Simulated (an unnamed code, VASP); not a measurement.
# Cross-check of Ti2Re (Ti-Re-Ti stack, (111) layers) between VASP and the unnamed code, part 2 of 2

Aim: how closely do two programs agree when they are given the same cell, functional and k mesh? Of the first pair: The structure shown is the start of the unnamed-code relaxation below; VASP solves that cell, so the two are compared at the walk's first step.

VASP 6.6.1 and the unnamed code.

So far. Step 4 (Comparison): The forces differ by 4.4 meV/Å r.m.s., which is 6.6 % of the r.m.s. force of 0.066 eV/Å (both taken over all components). Where the cell holds vacuum, a pressure given here is an average over it and none of the material. Step 5 (unnamed code: relaxation, PBEsol): This is the run of step 2 again, met here at its other cell.

## (6) VASP: single point, PBEsol, relaxed cell, pair 2

Level of this step: PBEsol; plane waves and PAW (Ti_sv, Re) (VASP).

The same cell, functional, mesh and smearing now go to VASP, with its own data sets.

Input file INCAR:

```
SYSTEM = Ti2Re
PREC = Accurate
ENCUT = 520
EDIFF = 1E-06
NELM = 120
ISMEAR = 0
SIGMA = 0.1
LREAL = .FALSE.
ALGO = Normal
GGA = PS
NBANDS = 21
LASPH = .TRUE.
LORBIT = 11
LWAVE = .FALSE.
LCHARG = .FALSE.
ISIF = 2
LDIPOL = .TRUE.
IDIPOL = 3
DIPOL = 0.5 0.5 0.236
LVHAR = .TRUE.
GGA_COMPAT = .FALSE.
NELMDL = -8
KPAR = 2
```

Input file POSCAR:

```
Ti2Re
1.0
    2.7225101706     -0.0000028581      0.0000000000
   -1.3612526101      2.3577643988      0.0000000000
    0.0000000000      0.0000000000     32.7808944788
Ti Re
2 1
Direct
    0.0000000000      0.0000000000      0.1651695261
    0.6666666667      0.3333333333      0.3073755415
    0.3333333333      0.6666666667      0.2362725338
```

Input file KPOINTS:

```
Automatic mesh
0
Gamma
12 12 1
0 0 0
```

The projector-augmented-wave data sets are Ti_sv and Re (PBE family, release 64).

The run is started by

```sh
$ mpirun -np 2 vasp_std
```

Some long numbers in the logs are rounded to 6 decimals here.

Log:

```text
[banner, memory and clock lines left out]
running    2 mpi-ranks, on    1 nodes
[...]
[... a notice as in an earlier step ...]

 LDA part: xc-table for (Slater+PW92), standard interpolation
 POSCAR, INCAR and KPOINTS ok, starting setup
[...]
entering main loop
       N       E                     dE             d eps       ncg     rms          rms(c)
DAV:   1     0.260629898651E+03    0.26063E+03   -0.15846E+04  1358   0.129E+03
DAV:   2     0.354228868270E+01   -0.25709E+03   -0.24871E+03  1267   0.423E+02
DAV:   3    -0.240822464641E+02   -0.27625E+02   -0.26290E+02  1552   0.121E+02
DAV:   4    -0.304619457730E+02   -0.63797E+01   -0.62193E+01  1462   0.391E+01
[...]
DAV:  30    -0.279143469656E+02   -0.28217E-05   -0.17346E-07   503   0.103E-02    0.197E-03
DAV:  31    -0.279143482220E+02   -0.12565E-05   -0.14441E-07   510   0.554E-03    0.694E-04
DAV:  32    -0.279143488932E+02   -0.67113E-06   -0.54724E-08   474   0.647E-03
   1 F= -.27914349E+02 E0= -.27891110E+02  d E =-.464781E-01
```

OUTCAR, selected parts (step 6):

```text
  Total       -0.0824085     -0.0824085     -0.0848726     -0.0000000     -0.0000000      0.0000000
  in kB       -0.6274688     -0.6274688     -0.6462310     -0.0000000     -0.0000000      0.0000000
  external PRESSURE =      -0.6337228 kB  Pullay stress =       0.0000000 kB

 POSITION                                       TOTAL-FORCE (eV/Angst)
 -----------------------------------------------------------------------------------
      0.00000      0.00000      5.41440         0.000000     -0.000000      0.012808
      1.36126      0.78592     10.07605        -0.000000      0.000000     -0.012808
      0.00000      1.57184      7.74522         0.000000     -0.000000      0.000000
 -----------------------------------------------------------------------------------
    total drift:                                0.000000     -0.000000      0.000049

  FREE ENERGIE OF THE ION-ELECTRON SYSTEM (eV)
  ---------------------------------------------------
  free  energy   TOTEN  =       -27.9143488932 eV

  energy  without entropy=      -27.8678708189  energy(sigma->0) =      -27.89110986

[... 1 part as in an earlier step ...]

[... 2 further parts left out ...]
[key lines of the parts left out:]
E-fermi :  -1.5330
```

The run ends at a pressure of -0.06 GPa, with forces up to 0.013 eV/Å.

## (7) Differences

What differs besides the data sets and the points named for the pairs above, as far as they apply: the data sets hold 39 valence electrons in the unnamed code (on its PAW soft_1 files) and 31 in VASP. Total energies have different zeros and are not compared.

The largest component of a force difference here is 13 meV/Å. Where the cell holds vacuum, a pressure given here is an average over it and none of the material.

## (8) the unnamed code: relaxation, PBEsol

This run makes the geometry at which the two programs are then compared.

The structure compared here is the end of the unnamed-code relaxation.

Input file input.yaml:

```yaml
crystal:
  lattice:
    - [2.7225101706, -2.8581e-06, 0.0]
    - [-1.3612526101, 2.3577643988, 0.0]
    - [0.0, 0.0, 32.7808944788]
  atoms:
    - { symbol: Ti, position: [0.0, 0.0, 0.1651695261] }
    - { symbol: Re, position: [0.3333333333, 0.6666666667, 0.2362725338] }
    - { symbol: Ti, position: [0.6666666667, 0.3333333333, 0.3073755415] }
  periodic: [true, true, false]
kpoints:
  mp_grid: { grid: [12, 12, 1] }
hamiltonian:
  xc: pbesol
  pseudopotentials: { kind: paw, paw: { folder: soft_1 }, xc_functional: pbe }
scf:
  occupations: { method: methfessel_paxton, width: 0.2 }
output:
  forces: true
  stress: true
  eigenvalues: true
  write_density: true
  write_potential: true
  elf: true
  volumetric_format: npy
relax:
  adjacent_minimum: "off"
  f_tol: 0.001
  max_steps: 60
  cell: { stress_2d_tol: 0.002 }
```

The run is started by

```sh
$ dft run input.yaml --threads 8 --pin off --max-ram 20480MiB --backend cpu --events-out ev --progress --plain --runs-dir out
```

Log:

```text
[...]
Crystal: 3 atoms, lattice volume = 210.422 Å³
Basis set: ecut = 420 eV, 4159 PW (Γ), exchange–correlation on 40×40×450 points (8 copies of the dense FFT grid, shifted against one another)
Bands: 24, of which v1, the nominal top of the filled ones, is band 20 counted from 1 (19 counted from 0)
Symmetry: 12 space group operations
[...]
k-points: 19 of 144
[...]
--- Relaxed structure (5 steps of the walk, 4 accepted, 1 SCFs on fresh bases) ---
[...]
cell:  # Å, volume = 210.4615 Å³
    - [2.722768, -2.85837773326461e-6, 0]
    - [-1.361381, 2.357987, 0]
    - [0, 0, 32.7808944788]
  atoms:
    - { symbol: Ti, position: [0, 0, 0.165207] }
    - { symbol: Re, position: [0.333333, 0.666667, 0.236273] }
    - { symbol: Ti, position: [0.666667, 0.333333, 0.307338] }
[key lines of the parts left out:]
SCF converged after 9 iterations
Free energy (F): -15684.008899 eV
Fermi energy:    -4.588770 eV
P = ½ c Tr σ = 0.0017 N/m
```

The job ended after 7.6 s (8 threads of Arm Neoverse V2, shared host; peak memory 0.72 GiB).

## (9) VASP: single point, PBEsol, relaxed cell, pair 3

The same cell, functional, mesh and smearing now go to VASP, with its own data sets.

INCAR: that of step 6 with these lines changed.

```diff
@@ -5,4 +5,4 @@
 NELM = 120
-ISMEAR = 0
-SIGMA = 0.1
+ISMEAR = 1
+SIGMA = 0.2
 LREAL = .FALSE.
```

Input file POSCAR:

```
Ti2Re
1.0
    2.7227676915     -0.0000028584      0.0000000000
   -1.3613813703      2.3579874186      0.0000000000
    0.0000000000      0.0000000000     32.7808944788
Ti Re
2 1
Direct
    0.0000000000      0.0000000000      0.1652070000
    0.6666666667      0.3333333333      0.3073380676
    0.3333333333      0.6666666667      0.2362725338
```

KPOINTS is that of step 6.

The run is started by

```sh
$ mpirun -np 2 vasp_std
```

Log:

```text
[... set-up lines as in an earlier step ...]
 entering main loop
       N       E                     dE             d eps       ncg     rms          rms(c)
DAV:   1     0.254456815610E+03    0.25446E+03   -0.15849E+04  1354   0.129E+03
DAV:   2     0.377010704535E+01   -0.25069E+03   -0.24242E+03  1272   0.413E+02
DAV:   3    -0.239350899178E+02   -0.27705E+02   -0.25989E+02  1474   0.120E+02
DAV:   4    -0.303322401623E+02   -0.63972E+01   -0.61330E+01  1449   0.394E+01
[...]
DAV:  30    -0.279011921920E+02   -0.15861E-05   -0.14384E-07   489   0.950E-03    0.751E-04
DAV:  31    -0.279011934275E+02   -0.12355E-05   -0.18424E-07   505   0.574E-03    0.667E-04
DAV:  32    -0.279011936290E+02   -0.20155E-06   -0.55436E-08   479   0.657E-03
   1 F= -.27901194E+02 E0= -.27892114E+02  d E =-.272378E-01
```

OUTCAR, selected parts (step 9):

```text
  Total       -0.0780469     -0.0780469     -0.0862521     -0.0000000     -0.0000000     -0.0000000
  in kB       -0.5941465     -0.5941465     -0.6566100     -0.0000000     -0.0000000     -0.0000000
  external PRESSURE =      -0.6149677 kB  Pullay stress =       0.0000000 kB

 POSITION                                       TOTAL-FORCE (eV/Angst)
 -----------------------------------------------------------------------------------
      0.00000      0.00000      5.41563        -0.000000      0.000000      0.012876
      1.36138      0.78599     10.07482         0.000000     -0.000000     -0.012876
      0.00000      1.57199      7.74522         0.000000      0.000000      0.000000
 -----------------------------------------------------------------------------------
    total drift:                                0.000000     -0.000000      0.000059

  FREE ENERGIE OF THE ION-ELECTRON SYSTEM (eV)
  ---------------------------------------------------
  free  energy   TOTEN  =       -27.9011936290 eV

  energy  without entropy=      -27.8739558064  energy(sigma->0) =      -27.89211435

[... 1 part as in an earlier step ...]

[... 2 further parts left out ...]
[key lines of the parts left out:]
E-fermi :  -1.5375
```

The run ends at a pressure of -0.06 GPa, with forces up to 0.013 eV/Å.

## (10) Comparison

What differs besides the data sets and the points named for the pairs above, as far as they apply: the data sets hold 39 valence electrons in the unnamed code (on its PAW soft_1 files) and 31 in VASP. Total energies have different zeros and are not compared.

The largest component of a force difference here is 13 meV/Å. Where the cell holds vacuum, a pressure given here is an average over it and none of the material.

## (11) Results

| Property | Result |
| --- | --- |
| r.m.s. force difference (single point, PBEsol, start cell, pair 1) | 4.4 meV/Å |
| r.m.s. force difference (single point, PBEsol, relaxed cell, pair 2) | 6.0 meV/Å |
| r.m.s. force difference (single point, PBEsol, relaxed cell, pair 3) | 6.1 meV/Å |

The r.m.s. force difference is 6.1 meV/Å (single point, PBEsol, relaxed cell, pair 3), within the 12 meV/Å picked in this series as the mark of a large difference. The data sets hold unlike numbers of valence electrons (39 in the unnamed code and 31 in VASP), so part of the differences may come from the potentials. How closely two codes agree says nothing of how well the functional describes the real material.

[Lines on the potential files, build, host, timing and source positions are cut from VASP's logs without a mark.]

[Logs are printed without paths, hosts, clocks, repeated set-up lines and the standing remarks that a program may print on its own settings, such as how far it seeks lower states.]

[Hosts, paths, dates, database ids (printed as entryN), source tags and the programs' standing remarks are cut or masked in the printed files.]
